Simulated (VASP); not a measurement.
# Mg2TeS (R-3m) in VASP: G0W0 quasiparticle levels with PBE

Aim: the G0W0 quasiparticle levels of Mg2TeS with PBE.

All numbers are computed with VASP 6.6.1; they aren't measurements. Logs are shortened: lines on timing, memory, paths and dates and some standing lists are left out, and cuts for length are marked.

## 1. The cell of the first run

It takes space group R-3m (No. 166, trigonal). The conventional cell has a = 3.948 Å, b = 3.948 Å, c = 19.403 Å, α = 90.00°, β = 90.00°, γ = 120.00°. S (site symmetry -3m) has 6 Mg at 2.70 Å within 3.6 Å. Te (site symmetry -3m) has 6 Mg at 2.90 Å and 6 Te at 3.95 Å and 6 S at 3.96 Å within 4.0 Å. Mg (site symmetry 3m) has 3 S at 2.70 Å and 3 Te at 2.90 Å and 3 Mg at 3.69 Å within 3.7 Å.

## 2. G0W0 quasiparticle levels, PBE

The input, POSCAR:

```
Mg2TeS
1.0
    1.9741106307      1.1397533041      6.4676540043
   -1.9741106307      1.1397533041      6.4676540043
    0.0000000000     -2.2795066081      6.4676540043
S Te Mg
1 1 2
Direct
    1.0000000000      0.0000000000      0.0000000000
    0.5000000000      0.5000000000      0.5000000000
    0.2586497307      0.2586497307      0.2586497307
    0.7413502693      0.7413502693      0.7413502693
```

The input, INCAR.step1:

```
ALGO = Normal ; EDIFF = 1E-8
ENCUT = 500 ; GGA = PE
ISMEAR = 0 ; LASPH = True
LCHARG = False ; LREAL = False
LWAVE = True ; NELM = 80
PREC = Accurate ; SIGMA = 0.01
```

The input, INCAR.step2:

```
ALGO = Exact ; EDIFF = 1E-8
ENCUT = 500 ; GGA = PE
ISMEAR = 0 ; ISTART = 1
LASPH = True ; LCHARG = False
LOPTICS = True ; LREAL = False
LWAVE = True ; NBANDS = 336
NELM = 1 ; PREC = Accurate
SIGMA = 0.01
```

The input, INCAR.step3:

```
ALGO = EVGW0 ; EDIFF = 1E-8
ENCUT = 500 ; ENCUTGW = 140.0
GGA = PE ; ISMEAR = 0
ISTART = 1 ; LASPH = True
LCHARG = False ; LREAL = False
LWAVE = False ; NBANDS = 336
NBANDSGW = 16 ; NELMGW = 1
NOMEGA = 96 ; OMEGAMAX = 30
PREC = Accurate ; PRECFOCK = Fast
SIGMA = 0.01
```

The input, KPOINTS:

```
k-points
0
Gamma
  4 4 4
```

Potentials or basis: VASP PAW PBE potentials, release 64 (S_GW, Te_GW, Mg_GW).

On the command line:

```
$ cat potpaw_PBE.64/S_GW/POTCAR potpaw_PBE.64/Te_GW/POTCAR potpaw_PBE.64/Mg_GW/POTCAR > POTCAR
$ cp INCAR.step1 INCAR
$ mpirun -np 1 vasp_std > vasp.out
$ cp INCAR.step2 INCAR
$ mpirun -np 1 vasp_std > vasp.out
$ cp INCAR.step3 INCAR
$ mpirun -np 1 vasp_std > vasp.out
```

OUTCAR:

```text
EDIFF = 1E-8
   ENCUT = 500
   ENCUTGW = 140.0
   GGA = PE
   ISMEAR = 0
   ISTART = 1
   LASPH = True
   LREAL = False
   NELMGW = 1
   PREC = Accurate
   PRECFOCK = Fast

 ion  position               nearest neighbor table
   1  0.000  0.000  0.000-
   2  0.500  0.500  0.500-   3 2.90   3 2.90   4 2.90   4 2.90   3 2.90   4 2.90
   3  0.259  0.259  0.259-   2 2.90   2 2.90   2 2.90
   4  0.741  0.741  0.741-   2 2.90   2 2.90   2 2.90

  LATTYP: Found a trigonal (rhomboedric) cell.
 ALAT       =     6.8576015265
 COS(alpha) =     0.8342595636

  Lattice vectors:

 A1 = (   1.9741106307,   1.1397533041,   6.4676540043)
 A2 = (  -1.9741106307,   1.1397533041,   6.4676540043)
 A3 = (   0.0000000000,  -2.2795066081,   6.4676540043)

Analysis of symmetry for initial positions (statically):
=====================================================================
 Subroutine PRICEL returns:
 Original cell was already a primitive cell.

 Routine SETGRP: Setting up the symmetry group for a
 trigonal (rhombohedral) supercell.

 Subroutine GETGRP returns: Found 12 space group operations
 (whereof 12 operations were pure point group operations)
 out of a pool of 12 trial point group operations.

The static configuration has the point symmetry D_3d.

Analysis of symmetry for dynamics (positions and initial velocities):
=====================================================================
 Subroutine PRICEL returns:
 Original cell was already a primitive cell.

 Routine SETGRP: Setting up the symmetry group for a
 trigonal (rhombohedral) supercell.

 Subroutine GETGRP returns: Found 12 space group operations
 (whereof 12 operations were pure point group operations)
 out of a pool of 12 trial point group operations.

The dynamic configuration has the point symmetry D_3d.

 Subroutine INISYM returns: Found 12 space group operations
 (whereof 12 operations are pure point group operations),
 and found     1 'primitive' translations

----------------------------------------------------------------------------------------

                                     Primitive cell

  volume of cell :      87.3133

[... 58 lines left out ...]
 -0.250000  0.250000  0.250000      6.000000
  0.500000  0.500000  0.250000      6.000000
 -0.250000  0.500000  0.250000      6.000000
  0.500000  0.500000  0.500000      1.000000
   k-points           NKPTS =     13   k-points in BZ     NKDIM =     64   number of bands    NBANDS=    336
   number of dos      NEDOS =    301   number of ions     NIONS =      4
   total plane-waves  NPLWV = 125000
   dimension x,y,z NGX =    50 NGY =   50 NGZ =   50
   dimension x,y,z NGXF=   100 NGYF=  100 NGZF=  100
   ions per type =               1   1   2
   NGX,Y,Z   is equivalent  to a cutoff of  12.12, 12.12, 12.12 a.u.
   NGXF,Y,Z  is equivalent  to a cutoff of  24.24, 24.24, 24.24 a.u.
 SYSTEM =  unknown system
   PREC   = accura    normal or accurate (medium, high low for compatibility)
   ISTART =      1    job   : 0-new  1-cont  2-samecut
   ICHARG =      0    charge: 1-file 2-atom 10-const
   ISPIN  =      1    spin polarized calculation?
   LNONCOLLINEAR =      F non collinear calculations
   LSORBIT =      F    spin-orbit coupling
   LASPH  =      T    aspherical Exc in radial PAW
   ENCUT  =  500.0 eV  36.75 Ry    6.06 a.u.  12.50 12.50 12.50*2*pi/ulx,y,z
   NELM   =     60;   NELMIN=  2; NELMDL=  0     # of ELM steps
   EDIFF  = 0.1E-07   stopping-criterion for ELM
   LREAL  =      F    real-space projection
   EDIFFG = 0.1E-06   stopping-criterion for IOM
   NSW    =      0    number of steps for IOM
   IBRION =     -1    ionic relax: 0-MD 1-quasi-New 2-CG
   NFREE  =      0    steps in history (QN), initial steepest desc. (CG)
   ISIF   =      0    stress and relaxation
   ISYM   =      3    0-nonsym 1-usesym 2-fastsym
   POTIM  = 0.5000    time-step for ionic-motion
   TEBEG  =    0.0;   TEEND  =   0.0 temperature during run
   PSTRESS=    0.0 pullay stress
   NELECT =      16.0000    total number of electrons
   NUPDOWN=      -1.0000    fix difference up-down
   EMIN   =  10.00;   EMAX   =-10.00  energy-range for DOS
   EFERMI =   0.00;   METHOD = LEGACY
   ISMEAR =     0;   SIGMA  =   0.01  broadening in eV -4-tet -1-fermi 0-gaus
   EFERMI_NEDOS =   21; number of points for ismear=-14 and -15
   IALGO  =     38    algorithm
   IMIX   =      4    mixing-type and parameters
     AMIX     =   0.40;   BMIX     =  1.00
     AMIX_MAG =   1.60;   BMIX_MAG =  1.00
  volume/ion in A,a.u.               =      21.83       147.30
  Fermi-wavevector in a.u.,A,eV,Ry     =   0.929868  1.757196 11.764342  0.864655
  Thomas-Fermi vector in A             =   2.056196
   LORBIT       =      0    0 simple, 1 ext, 2 COOP (PROOUT), +10 PAW based schemes
   GGA     = PE    functional components
   LHFCALC =     T    Hartree Fock is set to
   PRECFOCK=fast      Normal, Fast or Accurate (Low or Medium for compatibility)
   ENCUT4O =  -1.0   cutoff for four orbital integrals eV
   NKREDX  =     1    reduce k-point grid by
   NKREDY  =     1    reduce k-point grid by
   NKREDZ  =     1    reduce k-point grid by
   AEXX    =    1.0000 exact exchange contribution
   HFSCREEN=    0.0000 screening length (either q_TF or 0.3 A-1)
   HFSCREENC=   0.0000 screening length for correlation (either q_TF or 0.3 A-1)
   ENCUTFOCK=  -1.0 apply spherical cutoff to Coloumb kernel
   IVDW    =     0    specifies the selected vdW correction
   LEPSILON=     F    determine dielectric tensor
   LRPA    =     F    only Hartree local field effects (RPA)
   LRPAFORCE           =     F    calculate RPA forces
   ENCUTGW             = 140.0    cutoff for response function in eV
   ENCUTGWSOFT         = 112.0    soft cutoff for Coulomb kernel in GW response function in eV
   ENCUTLF             =  -1.0    cutoff for local field effects
   NELMGW              =     1    number of iterations in solving QP/BSE equation
   NELMHF              =     1    number of iterations in the inner HF iteration
   NKREDLFX            =     1    NKREDLFY  =   1   NKREDLFZ  =   1
 non-spin polarized calculation
 Gauss-broadening in eV      SIGMA  =   0.01
  energy-cutoff  :      500.00
  volume of cell :       87.31
 maximum number of plane-waves:      2241
  NGX = 28; NGY = 28; NGZ = 28
   NGX = 25   NGY = 25   NGZ = 25
 maximum number of plane-waves:       342

 QP shifts <psi_nk| G(iteration)W_0 |psi_nk>: iteration 1
 for sc-GW calculations column KS-energies equals QP-energies in previous step
 and V_xc(KS)=  KS-energies - (<T + V_ion + V_H > + <T+V_H+V_ion>^1  + <V_x>^1)

 k-point   1 :       0.0000    0.0000    0.0000
  band No.  KS-energies  QP-energies   sigma(KS)   V_xc(KS)     V^pw_x(r,r')   Z            occupation Imag(sigma)

      1      -8.2417      -8.8179     -13.5158     -12.6465     -20.5366       0.6629       2.0000       1.3173
      2      -6.1410      -6.8552     -12.3165     -11.2867     -17.7491       0.6935       2.0000       1.0698
      3      -0.5768      -1.4315     -10.9983      -9.7963     -14.0880       0.7110       2.0000       0.2557
      4       2.8203       2.0158     -13.8033     -12.7171     -15.7823       0.7407       2.0000       0.0803
      5       2.8203       2.0158     -13.8033     -12.7171     -15.7823       0.7407       2.0000       0.0803
      6       4.1346       3.4087     -12.9987     -12.0409     -14.3240       0.7579       2.0000       0.0610
[... 235 lines left out ...]
      2      -6.4225      -7.1858     -11.8874     -10.7959     -17.3427       0.6993       2.0000       1.1556
      3       1.3092       0.5409     -10.8422      -9.7983     -12.8657       0.7360       2.0000       0.1335
      4       1.3216       0.5123     -12.4746     -11.3551     -14.9474       0.7228       2.0000       0.1297
      5       2.8349       2.0307     -13.8297     -12.7454     -15.8057       0.7417       2.0000       0.0799
      6       2.8349       2.0307     -13.8297     -12.7454     -15.8057       0.7417       2.0000       0.0799
[... 8 lines left out ...]
     15      11.1247      11.3700      -8.2760      -8.5966      -3.8277       0.7650       0.0000      -0.1533
     16      12.4764      12.8643      -9.1225      -9.6380      -4.1225       0.7526       0.0000      -0.2436
```

It took 69 min on 1 thread of Intel Xeon 8259CL, shared host; peak memory 1.7 GiB.

What came out:

* Quasiparticle gap: 1.42 eV
* Least direct quasiparticle gap: 2.11 eV
* Band gap of the starting levels on the mesh: 0.34 eV
* Least direct gap of the starting levels on the mesh: 1.01 eV

Caveat: the k points lie up to 0.47 Å⁻¹ apart; screening cutoff and mesh are small and nothing is extrapolated, so the quasiparticle values aren't converged; spin-orbit coupling is left out, which moves the levels of the heavy elements.

Refining the calculation:

There is a warning in the output of the VASP run above:

```
Automatic setting of frequency mesh for GW failed. Frequency mesh
properly not suitable for determining QP energies. Consider
increasing number of kpoints.
```

The frequency grid, with NOMEGA = 96 and OMEGAMAX = 30, is too coarse for a Kohn–Sham gap of 0.34 eV. The warning speaks of k-points, but it appears when OMEGAMAX/NOMEGA is more than about half the Kohn–Sham gap, and a denser frequency grid ends it on the same k mesh.

The run was repeated with this line in the INCAR, all else as before:

```
NOMEGA = 192
```

The warning no longer appears. A third run, with NOMEGA = 288, tests whether that is enough.

|  | first run | second run | third run |
| --- | --- | --- | --- |
| quasiparticle gap (eV) | 1.42 | 1.40 | 1.40 |
| least direct quasiparticle gap (eV) | 2.11 | 2.09 | 2.08 |

Here the coarse grid did little harm: the three values of the gap lie within 0.02 eV, and those of the direct gap within 0.03 eV. That could only be known by checking. The k mesh, the bands and the response cutoff are unchanged, so this says nothing about their convergence.

All runs used VASP 6.6.1, the later ones in a build with local bug fixes that don't change this comparison. The second took 35 min on one core of an Intel Xeon 6975P-C, on a shared host.
